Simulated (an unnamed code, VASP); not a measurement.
# LiF (Griceite) in two plane-wave programs

One calculation is typed for both programs; each brings its own data sets and cutoff. How far apart do they land?

Calculated with the unnamed code; plane waves, with VASP 6.6.1 beside it; band structure at PBE.

### Step 1. The starting structure

The structure is cubic, space group Fm-3m (No. 225). Conventional cell: a = 4.028 Å, b = 4.028 Å, c = 4.028 Å, α = 90.00°, β = 90.00°, γ = 90.00°. Nearest to F lie 6 Li at 2.01 Å. Nearest to Li lie 6 F at 2.01 Å. Farther neighbours and most contacts between anions are not listed.

### Step 2. The unnamed code: band structure, PBE

The unnamed code runs on its default PAW (the set named soft_2) files.

Levels along a path test the potential and the projectors away from the mesh points.

input.yaml

```yaml
crystal:
  lattice:
    - [0.0, 2.014, 2.014]
    - [2.014, 0.0, 2.014]
    - [2.014, 2.014, 0.0]
  atoms:
    - { symbol: F, position: [0.5, 0.5, 0.5] }
    - { symbol: Li, position: [0.0, 0.0, 0.0] }
hamiltonian:
  xc: pbe
  pseudopotentials: { kind: paw }
kpoints:
  mp_grid: { grid: [8, 8, 8] }
  band_path:
    path:
      - [0.0, 0.0, 0.0]
      - [0.18182, 0.0, 0.18182]
      - [0.36364, 0.0, 0.36364]
      - [0.5, 0.0, 0.5]
      - [0.5, 0.09091, 0.59091]
      - [0.5, 0.18182, 0.68182]
      - [0.5, 0.25, 0.75]
      - [0.45455, 0.29545, 0.75]
      - [0.40909, 0.34091, 0.75]
      - [0.375, 0.375, 0.75]
      - [0.20455, 0.20455, 0.40909]
      - [0.06818, 0.06818, 0.13636]
      - [0.03409, 0.03409, 0.06818]
      - [0.04545, 0.04545, 0.04545]
      - [0.22727, 0.22727, 0.22727]
      - [0.40909, 0.40909, 0.40909]
      - [0.51136, 0.47727, 0.51136]
      - [0.55682, 0.38636, 0.55682]
      - [0.60227, 0.29545, 0.60227]
      - [0.61364, 0.25, 0.63636]
      - [0.56818, 0.25, 0.68182]
      - [0.51136, 0.25, 0.73864]
      - [0.5, 0.29545, 0.70455]
      - [0.5, 0.38636, 0.61364]
      - [0.5, 0.47727, 0.52273]
      - [0.47727, 0.47727, 0.54545]
      - [0.43182, 0.43182, 0.63636]
      - [0.38636, 0.38636, 0.72727]
      - [0.60227, 0.20455, 0.60227]
      - [0.55682, 0.11364, 0.55682]
      - [0.5, 0.0, 0.5]
    npoints: 1
scf:
  occupations: { method: gaussian, width: 0.01 }
  n_extra_bands: 7
output:
  forces: true
  stress: true
  eigenvalues: true
  write_density: true
  write_potential: true
  elf: true
  volumetric_format: npy
```

Command:

```sh
$ dft run input.yaml --threads 2 --pin off --max-ram 4608MiB --backend cpu --events-out ev --progress --plain --runs-dir out
```

Numbers of over 12 decimals in the logs are rounded to 6 here.

Output:

```text
scf.n_extra_bands = 7 over 5 filled bands (N_el = 10.0): the run solves 12 bands
Engine: dft, x86_64-unknown-linux-gnu
Pseudopotentials: kind: paw
Pseudopotential: F, paw, valence charge 7, recommended cutoff 420 eV (normal), F.paw
Pseudopotential: Li, paw, valence charge 3, recommended cutoff 420 eV (normal), Li.paw
Functional definition: PBE
  parameter kappa = 0.804
  parameter beta = 0.066725
  exchange = pbe_x(kappa = kappa, mu = beta*pi^2/3)
  correlation = pbe_c(beta = beta)
Crystal: 2 atoms, lattice volume = 16.338 Å³
Basis set: ecut = 420 eV, 331 PW (Γ), exchange–correlation on 40×40×40 points (8 copies of the dense FFT grid, shifted against one another)
Bands: 12, of which v1, the nominal top of the filled ones, is band 5 counted from 1 (4 counted from 0)
Symmetry: 48 space group operations
Space group: Fm-3m (ITA 225), of the structure as read, at distance tolerance 2.5e-5 Å
k-points: 29 of 512
Non-local potential: F, projectors of the file, l = 0: 2, l = 1: 2, l = 2: 1
Non-local potential: Li, projectors of the file, l = 0: 3, l = 1: 2, l = 2: 1
PAW form: soft (Blöchl's): semilocal exchange-correlation on the pseudo side does not see the compensation charge
PAW one-centre angular grid: F, 110 points (default); XC on 64 Gauss nodes
PAW one-centre angular grid: Li, 110 points (default); XC on 64 Gauss nodes
Initial density: superposition of atomic densities (neutral atoms: chi_scale 0, normalization atom), corrected by the library's trained network
Initial wavefunctions: pseudopotential atomic-orbital guess
Functional: x = pbe(κ = 0.804, μ = 0.219515), c = pbe(β = 0.066725)
SCF iter   1: F=—  HF=-1016.167481 eV  |F-HF|=—  |Δ(HF+E_count)|=         —  Δρ=8.29e-4  dr2=5.10e-5  ethr=1.77e-3  ⟨swp⟩=5.8  Hψ=1909  notcnv=0
preconditioner: auto → none  [insulator: Δε(μ)=9.078 eV  Ē_g=28.048 eV  σ=0.010 eV  W_gap=1.00  n_scr=0 (ndim 8)  ℏωp=26.0 eV  f_vac=0.000  D(μ)=0.00/eV (n_scr^D=0)  ε∞_Penn≈1.9]
SCF iter   2: F=—  HF=-1016.167492 eV  |F-HF|=—  |Δ(HF+E_count)|=   1.12e-5  Δρ=1.27e-3  dr2=1.61e-4  ethr=5.10e-7  ⟨swp⟩=2.0  Hψ=799  notcnv=0  defer=74
SCF iter   3: F=—  HF=-1016.167466 eV  |F-HF|=—  |Δ(HF+E_count)|=   2.67e-5  Δρ=6.18e-4  dr2=3.81e-5  ethr=5.10e-7  ⟨swp⟩=2.4  Hψ=377  notcnv=0  defer=74
SCF iter   4: F=—  HF=-1016.167466 eV  |F-HF|=—  |Δ(HF+E_count)|=   1.90e-8  Δρ=1.49e-4  dr2=5.76e-7  ethr=3.81e-7  ⟨swp⟩=2.4  Hψ=380  notcnv=0  defer=74
SCF iter   5: F=—  HF=-1016.167485 eV  |F-HF|=—  |Δ(HF+E_count)|=   1.97e-5  Δρ=3.52e-4  dr2=1.34e-5  ethr=5.76e-9  ⟨swp⟩=2.0  Hψ=515  notcnv=0  defer=74
SCF iter   6: F=—  HF=-1016.167482 eV  |F-HF|=—  |Δ(HF+E_count)|=   3.15e-6  Δρ=1.77e-4  dr2=3.42e-6  ethr=5.76e-9  ⟨swp⟩=2.0  Hψ=390  notcnv=0  defer=74
SCF iter   7: F=—  HF=-1016.167481 eV  |F-HF|=—  |Δ(HF+E_count)|=   9.06e-7  Δρ=6.87e-5  dr2=5.13e-7  ethr=5.76e-9  ⟨swp⟩=2.0  Hψ=385  notcnv=0  defer=74
SCF iter   8: F=-1016.167481 eV  HF=-1016.167481 eV  |F-HF|=6.03e-9  |Δ(HF+E_count)|=   1.58e-7  Δρ=8.02e-6  dr2=6.97e-9  ethr=1.00e-9  ⟨swp⟩=6.9  Hψ=1766  notcnv=0
SCF 1 converged in 8 iterations: F = -1016.167481 eV  dr2 = 6.97e-9
  greatest PAW one-centre occupation: 1.000 electrons in one spin orbital (limit 2), on the Li atom at site 1 (counted from 0), in its partial waves of l = 0
NSCF: frozen V_eff on 31 k-points
SCF converged after 8 iterations
Free energy (F): -1016.167481 eV
Harris-Foulkes:  -1016.167481 eV  (|F-HF|=6.03e-9)
Internal energy: -1016.167481 eV  (E = F + TS)
E sigma→0 (E₀):  -1016.167481 eV
Fermi energy:    5.542560 eV
--- Per-component energies (eV) ---
  E_band       = -117.692426
  E_kinetic    = 230.623287
  E_local      = -640.971043  (includes V_loc(G=0)·N_el)
  E_nonlocal   = 40.377597
  E_hartree    = 224.577376
  E_xc         = -91.834845
  E_vxc        = -117.802054  (∫ρ·V_xc dr)
  E_paw        = -221.812384  (= ΣΔE_a)
  E_vpaw       = -79.074897  (= ΣTr[D̂ρ^β])
  E_aug_tail   = 0.002217  (compensation charges beyond the density's cutoff)
  E_ewald      = -557.129686
  E_smearing   = -0.000000  (= −TS)
  E_closure    = -0.000000  (closes the sum)
  Σ components = -1016.167481   (vs F -1016.167481, Δ=0.00e0)
--- Forces (eV/Å), atoms counted from 1 ---
  atom   1  F      0.00000000     0.00000000    -0.00000000
  atom   2  Li    -0.00000000     0.00000000    -0.00000000
  max |Σ_I F_I| component: 4.18e-29 eV/Å
--- Stress (GPa, compression-positive) ---
        2.117764       0.000000       0.000000
        0.000000       2.117764      -0.000000
        0.000000      -0.000000       2.117764
  P = ⅓ Tr σ = 2.1178 GPa (21.178 kbar)
--- Band table (eV; the first three rows and the last of 29) ---
  k-point 0: bands = [... 1 lower, -18.9695, 0.9980, 0.9980, 0.9980, 10.0871, 24.9531, 24.9531, 24.9531, ... 3 higher]
  k-point 1: bands = [... 1 lower, -18.9101, 0.5636, 0.9634, 0.9634, 10.5270, 21.5985, 23.3339, 23.3339, ... 3 higher]
  k-point 2: bands = [... 1 lower, -18.7616, -0.3697, 0.8821, 0.8821, 11.3525, 18.9536, 21.5574, 21.5574, ... 3 higher]
  k-point 28: bands = [... 1 lower, -18.3005, -1.0724, -1.0724, 0.2033, 16.0648, 16.0648, 18.4456, 20.2546, ... 3 higher]
```

Wall time 0.66 s (2 threads of Intel Xeon 6975P-C (Granite Rapids), shared host); peak memory 0.28 GiB.

### Step 3. VASP: band structure, PBE

The same cell, functional, mesh and smearing now go to VASP, with its own data sets and cutoff.

Lines of VASP's logs that name or quote its potential files are left out.

INCAR

```
SYSTEM = LiF
PREC = Accurate
ENCUT = 520
EDIFF = 1E-08
NELM = 100
ISMEAR = 0
SIGMA = 0.01
LREAL = .FALSE.
ALGO = Normal
GGA = PE
NBANDS = 10
LORBIT = 11
LWAVE = .TRUE.
LCHARG = .FALSE.
KPAR = 8
```

POSCAR

```
LiF
1.0
    0.0000000000      2.0140000000      2.0140000000
    2.0140000000      0.0000000000      2.0140000000
    2.0140000000      2.0140000000      0.0000000000
F Li
1 1
Direct
    0.5000000000      0.5000000000      0.5000000000
    0.0000000000      0.0000000000      0.0000000000
```

KPOINTS

```
Automatic mesh
0
Gamma
8 8 8
0 0 0
```

KPOINTS_OPT

```
Line mode
12
Line-mode
Reciprocal
  0.00000000   0.00000000   0.00000000 GAMMA
  0.50000000   0.00000000   0.50000000 X

  0.50000000   0.00000000   0.50000000 X
  0.50000000   0.25000000   0.75000000 W

  0.50000000   0.25000000   0.75000000 W
  0.37500000   0.37500000   0.75000000 K

  0.37500000   0.37500000   0.75000000 K
  0.00000000   0.00000000   0.00000000 GAMMA

  0.00000000   0.00000000   0.00000000 GAMMA
  0.50000000   0.50000000   0.50000000 L

  0.50000000   0.50000000   0.50000000 L
  0.62500000   0.25000000   0.62500000 U

  0.62500000   0.25000000   0.62500000 U
  0.50000000   0.25000000   0.75000000 W

  0.50000000   0.25000000   0.75000000 W
  0.50000000   0.50000000   0.50000000 L

  0.50000000   0.50000000   0.50000000 L
  0.37500000   0.37500000   0.75000000 K

  0.62500000   0.25000000   0.62500000 U
  0.50000000   0.00000000   0.50000000 X
```

PAW data sets: F_GW and Li_GW (PBE family, release 64).

Command:

```sh
$ mpirun -np 8 vasp_std
```

Output:

```text
[banner, memory and clock lines left out]
running    8 mpi-ranks, on    1 nodes
 distrk:  each k-point on    1 cores,    8 groups
 distr:  one band on    1 cores,    1 groups

 POSCAR found type information on POSCAR F Li
 POSCAR found :  2 types and       2 ions
|                                                                             |
|           W    W    AA    RRRRR   N    N  II  N    N   GGGG   !!!           |
|           W    W   A  A   R    R  NN   N  II  NN   N  G    G  !!!           |
|           W    W  A    A  R    R  N N  N  II  N N  N  G       !!!           |
|           W WW W  AAAAAA  RRRRR   N  N N  II  N  N N  G  GGG   !            |
|           WW  WW  A    A  R   R   N   NN  II  N   NN  G    G                |
|           W    W  A    A  R    R  N    N  II  N    N   GGGG   !!!           |
|                                                                             |
|     For optimal performance we recommend to set                             |
|       NCORE = 2 up to number-of-cores-per-socket                            |
|     NCORE specifies how many cores store one orbital (NPAR=cpu/NCORE).      |
|     This setting can greatly improve the performance of VASP for DFT.       |
|     The default, NCORE=1 might be grossly inefficient on modern             |
|     multi-core architectures or massively parallel machines. Do your [...]  |
|     Unfortunately you need to use the default for GW and RPA                |
|     calculations (for HF NCORE is supported but not extensively tested      |
|     yet).                                                                   |
|                                                                             |

 LDA part: xc-table for (Slater+PW92), standard interpolation
 POSCAR, INCAR and KPOINTS ok, starting setup
 FFT: planning ... GRIDC
 FFT: planning ... GRID_SOFT
 FFT: planning ... GRID
 WAVECAR not read
 entering main loop
       N       E                     dE             d eps       ncg     rms          rms(c)
DAV:   1     0.222929169479E+02    0.22293E+02   -0.54699E+03   612   0.758E+02
DAV:   2    -0.943162300843E+01   -0.31725E+02   -0.31124E+02   684   0.160E+02
DAV:   3    -0.100894414285E+02   -0.65782E+00   -0.65745E+00   656   0.218E+01
[... 5 lines left out ...]
DAV:   9    -0.961473034257E+01   -0.15350E-03   -0.79720E-04   680   0.217E-01    0.457E-02
DAV:  10    -0.961472790938E+01    0.24332E-05   -0.22137E-04   650   0.107E-01    0.204E-03
DAV:  11    -0.961472880891E+01   -0.89953E-06   -0.18599E-06   680   0.141E-02    0.110E-03
DAV:  12    -0.961472883025E+01   -0.21343E-07   -0.64687E-08   660   0.291E-03    0.385E-04
DAV:  13    -0.961472885948E+01   -0.29230E-07   -0.19483E-08   612   0.110E-03    0.198E-04
DAV:  14    -0.961472888801E+01   -0.28530E-07   -0.15728E-09   394   0.368E-04    0.226E-05
DAV:  15    -0.961472888838E+01   -0.37255E-09   -0.50960E-11   390   0.687E-05
   1 F= -.96147289E+01 E0= -.96147289E+01  d E =-.300550E-78
 Start KPOINTS_OPT (optional k-point list driver)
k-point batch [1-29\120]
       N       E                     dE             ncg
DAV:   1    -0.121969631367E+04   -0.11675E+05      660
DAV:   2    -0.208066524362E+04   -0.86097E+03      640
DAV:   3    -0.210092778096E+04   -0.20263E+02      662
DAV:   4    -0.210098799856E+04   -0.60218E-01      670
DAV:   5    -0.210098821162E+04   -0.21306E-03      672
DAV:   6    -0.210098821278E+04   -0.11519E-05      676
DAV:   7    -0.210098821278E+04   -0.66175E-08      630
[...]
k-point batch [117-120\120]
       N       E                     dE             ncg
DAV:   1     0.942303031917E+04   -0.18889E+04       96
DAV:   2     0.933685113321E+04   -0.86179E+02       88
DAV:   3     0.933522821240E+04   -0.16229E+01       94
DAV:   4     0.933522396026E+04   -0.42521E-02       88
DAV:   5     0.933522394197E+04   -0.18291E-04       88
DAV:   6     0.933522394187E+04   -0.93101E-07       88
DAV:   7     0.933522394187E+04   -0.65120E-09       80
 writing wavefunctions
```

OUTCAR, selected parts (step 3):

```text
ion  position               nearest neighbor table
   1  0.500  0.500  0.500-   2 2.01   2 2.01   2 2.01   2 2.01   2 2.01   2 2.01
   2  0.000  0.000  0.000-   1 2.01   1 2.01   1 2.01   1 2.01   1 2.01   1 2.01

  LATTYP: Found a face centered cubic cell.
 ALAT       =     4.0280000000

 Subroutine GETGRP returns: Found 48 space group operations
 (whereof 48 operations were pure point group operations)

The static configuration has the point symmetry O_h .

 Found     29 irreducible k-points:

   k-points           NKPTS =     29   k-points in BZ     NKDIM =     29   number of bands    NBANDS=     10

   dimension x,y,z NGX =    24 NGY =   24 NGZ =   24
   dimension x,y,z NGXF=    48 NGYF=   48 NGZF=   48

   ENCUT  =  520.0 eV  38.22 Ry    6.18 a.u.   5.30  5.30  5.30*2*pi/ulx,y,z

   NELECT =       8.0000    total number of electrons

 k-points in reciprocal lattice and weights: Automatic mesh
   0.00000000  0.00000000  0.00000000       0.002
   0.12500000  0.00000000  0.00000000       0.016
   0.25000000  0.00000000  0.00000000       0.016
   0.37500000  0.00000000  0.00000000       0.016
   0.50000000  0.00000000  0.00000000       0.008
   0.12500000  0.12500000  0.00000000       0.012
   0.25000000  0.12500000  0.00000000       0.047
   0.37500000  0.12500000  0.00000000       0.047
   0.50000000  0.12500000  0.00000000       0.047
[...]
-0.37500000  0.50000000  0.12500000       0.023
  -0.25000000  0.50000000  0.25000000       0.012

 average (electrostatic) potential at core
       1-114.5833       2  -3.4724

 E-fermi :  -3.0733

 k-point     1 :       0.0000    0.0000    0.0000
  band No.  band energies     occupation
      1     -23.2274      2.00000
      2      -3.2039      2.00000
      3      -3.2039      2.00000
      4      -3.2039      2.00000
      5       5.8447      0.00000
      6      20.7341      0.00000
      7      20.7341      0.00000
      8      20.7341      0.00000
      9      21.1179      0.00000
    ...

 k-point     2 :       0.1250    0.0000    0.0000
  band No.  band energies     occupation
      1     -23.1597      2.00000
      2      -3.6419      2.00000
      3      -3.2392      2.00000
      4      -3.2392      2.00000
      5       6.2863      0.00000
      6      17.3825      0.00000
      7      19.1097      0.00000
      8      19.1097      0.00000
      9      22.4361      0.00000
    ...

 k-point     3 :       0.2500    0.0000    0.0000
  band No.  band energies     occupation
      1     -22.9941      2.00000
      2      -4.5857      2.00000
      3      -3.3247      2.00000
      4      -3.3247      2.00000
      5       7.1149      0.00000
      6      14.7327      0.00000
      7      17.3309      0.00000
      8      17.3309      0.00000
      9      23.8356      0.00000
    ...

  Total       -0.0766341     -0.0766341     -0.0766341      0.0000000     -0.0000000      0.0000000
  in kB       -7.5149160     -7.5149160     -7.5149160      0.0000000     -0.0000000      0.0000000
  external PRESSURE =      -7.5149160 kB  Pullay stress =       0.0000000 kB

  energy-cutoff  :      520.00
  volume of cell :       16.34
      direct lattice vectors                 reciprocal lattice vectors
     0.000000000  2.014000000  2.014000000    -0.248262165  0.248262165  0.248262165
     2.014000000  0.000000000  2.014000000     0.248262165 -0.248262165  0.248262165
     2.014000000  2.014000000  0.000000000     0.248262165  0.248262165 -0.248262165

 POSITION                                       TOTAL-FORCE (eV/Angst)
 -----------------------------------------------------------------------------------
      2.01400      2.01400      2.01400        -0.000000     -0.000000      0.000000
      0.00000      0.00000      0.00000         0.000000      0.000000      0.000000
 -----------------------------------------------------------------------------------
    total drift:                               -0.000000     -0.000000      0.000000

  FREE ENERGIE OF THE ION-ELECTRON SYSTEM (eV)
  ---------------------------------------------------
  free  energy   TOTEN  =        -9.6147288884 eV

  energy  without entropy=       -9.6147288884  energy(sigma->0) =       -9.61472889

 total charge
# of ion       s       p       d       tot
------------------------------------------
    1        1.681   4.196   0.000   5.877
    2        0.117   0.250   0.096   0.463
--------------------------------------------------
tot          1.798   4.447   0.096   6.340

[... 3 further parts left out ...]
```

The run ends at a pressure of -0.75 GPa.

### Step 4. Differences

Known differences besides the potentials themselves: the data sets hold 10 valence electrons in the unnamed code (default PAW (the set named soft_2) files) and 8 in VASP; the cutoff is 420 eV in the unnamed code and 520 eV in VASP; VASP leaves aspherical gradient terms in its spheres out (LASPH is not set), the unnamed code keeps them. Total energies have different zeros and are not compared.

Both answers:

```csv
quantity,unnamed code,VASP,difference
gap over the path points (eV),9.088,9.046,+0.042
```

Levels at points of the path, from each program's valence-band top (eV; 3 filled, then empty):

```csv
k (reciprocal lattice),unnamed code,VASP
0.000 0.000 0.000,0.00 0.00 0.00 9.09 23.95,0.00 0.00 0.00 9.05 23.93
0.182 0.000 0.182,-0.82 -0.30 -0.30 10.39 20.16,-0.83 -0.30 -0.30 10.36 20.15
0.364 0.000 0.364,-2.44 -0.83 -0.83 13.36 17.18,-2.46 -0.84 -0.84 13.33 17.14
0.500 0.000 0.500,-3.00 -1.00 -1.00 14.82 16.50,-3.02 -1.01 -1.01 14.81 16.46
0.500 0.091 0.591,-2.86 -1.18 -0.94 14.83 16.00,-2.88 -1.19 -0.95 14.82 15.97
0.500 0.182 0.682,-2.47 -1.65 -0.83 14.91 15.36,-2.49 -1.66 -0.84 14.89 15.34
0.500 0.250 0.750,-2.07 -2.07 -0.80 15.07 15.07,-2.09 -2.09 -0.81 15.05 15.05
0.455 0.295 0.750,-2.31 -1.79 -0.78 14.93 14.96,-2.33 -1.81 -0.80 14.91 14.95
0.409 0.341 0.750,-2.46 -1.60 -0.75 14.60 14.92,-2.48 -1.62 -0.76 14.57 14.91
0.375 0.375 0.750,-2.49 -1.56 -0.73 14.50 14.91,-2.51 -1.57 -0.74 14.47 14.90
```

Among the levels compared at these points, filled levels agree within 28 meV and empty ones within 42 meV. Not compared: the pressure (VASP's GW data sets at this cutoff don't carry it).

### Step 5. Other set-ups

Further runs change the set-up of one program: the unnamed code's method, potentials or start, or VASP's data sets, cutoff or form of LDA. The table gives the unnamed code less VASP for each quantity, since a change that brings one quantity closer may part another.

```csv
run,gap over the path points (eV)
as above,0.042
The unnamed code's all-electron LAPW method,0.021
The unnamed code's larger PAW set (cutoff 1300 eV),0.022
norm-conserving potentials (cutoff 1320 eV),0.016
```

Wall times of the further runs, in the table's order: the unnamed code 2.4 s, the unnamed code 1.1 s and the unnamed code 0.88 s, on 2 threads of Intel Xeon 6975P-C (Granite Rapids), shared host.

### Step 6. Outcome

| Quantity | Value |
| --- | --- |
| difference in gap over the path points (band structure, PBE) | 0.042 eV |

In words: The difference in gap over the path points is 0.042 eV (band structure, PBE), within the 0.08 eV picked in this series as the mark of a large difference. Band structure, PBE, the unnamed code's all-electron LAPW method: the difference in gap over the path points goes from 0.042 to 0.021 eV. Band structure, PBE, the unnamed code's larger PAW set (cutoff 1300 eV): the difference in gap over the path points goes from 0.042 to 0.022 eV. Band structure, PBE, norm-conserving potentials (cutoff 1320 eV): the difference in gap over the path points goes from 0.042 to 0.016 eV. How closely two codes agree says nothing of how well the functional describes the real material.

### Correction: too low a cutoff for the pressure

VASP's single point in step 3 has ENCUT = 520 eV. The stress converges more slowly with the cutoff than energy differences do. VASP takes it at a fixed set of plane waves, and what an incomplete set leaves out, the Pulay stress, makes the pressure too low and a relaxed cell too small. VASP doesn't warn of that.

Below, "first run" is VASP's single point in step 3. The reruns raise the cutoff. Changes from the first run's INCAR to the rerun's:

```diff
-ENCUT = 520
+ENCUT = 1300
```

The runs side by side:

| run | ENCUT (eV) | pressure (GPa) | gap (eV) |
| --- | --- | --- | --- |
| first run | 520 | -0.75 | 9.046 |
| the same again | 520 | -0.75 | 9.046 |
| test | 680 | 2.55 | 9.045 |
| test | 830 | 2.35 | 9.047 |
| test | 1040 | 2.85 | 9.049 |
| rerun | 1300 | 2.85 | 9.049 |

The last two rows agree within 0.001 eV and 0.01 GPa, so the tabulated values have converged to about that. From 1300 eV on, VASP warns "PSMAXN for non-local potential too small": the cutoff passes the end of the projectors' tables, which is a reason not to raise it further than needed. The first run was on 8 MPI ranks of Intel Xeon 6975P-C (Granite Rapids), shared host. The later ones used another build of VASP 6.6.1, on AMD EPYC (Zen 3 and Zen 4) in virtual machines on shared hosts, so their times compare only roughly.

The pressure goes from -0.75 to 2.85 GPa. This run's gap moves by 3.8 meV. The new pressure replaces the first one wherever that is printed or used.

Beside the unnamed code, whose run is unchanged (differences are the unnamed code less VASP):

| quantity | unnamed code | VASP, first | VASP, rerun | difference, first | difference, rerun |
| --- | --- | --- | --- | --- | --- |
| pressure (GPa), the unnamed code on LAPW | 2.01 | -0.75 | 2.85 | +2.77 | -0.83 |

The rerun lies clearly closer to the unnamed code, so VASP's set-up was at least part of the first difference there.

[Lines on the potential files, build, host, timing and source positions are cut from VASP's logs without a mark.]

[Logs are printed without paths, hosts, clocks, repeated set-up lines and the standing remarks that a program may print on its own settings, such as how far it seeks lower states.]

[Hosts, paths, dates, database ids (printed as entryN), source tags and the programs' standing remarks are cut or masked in the printed files.]
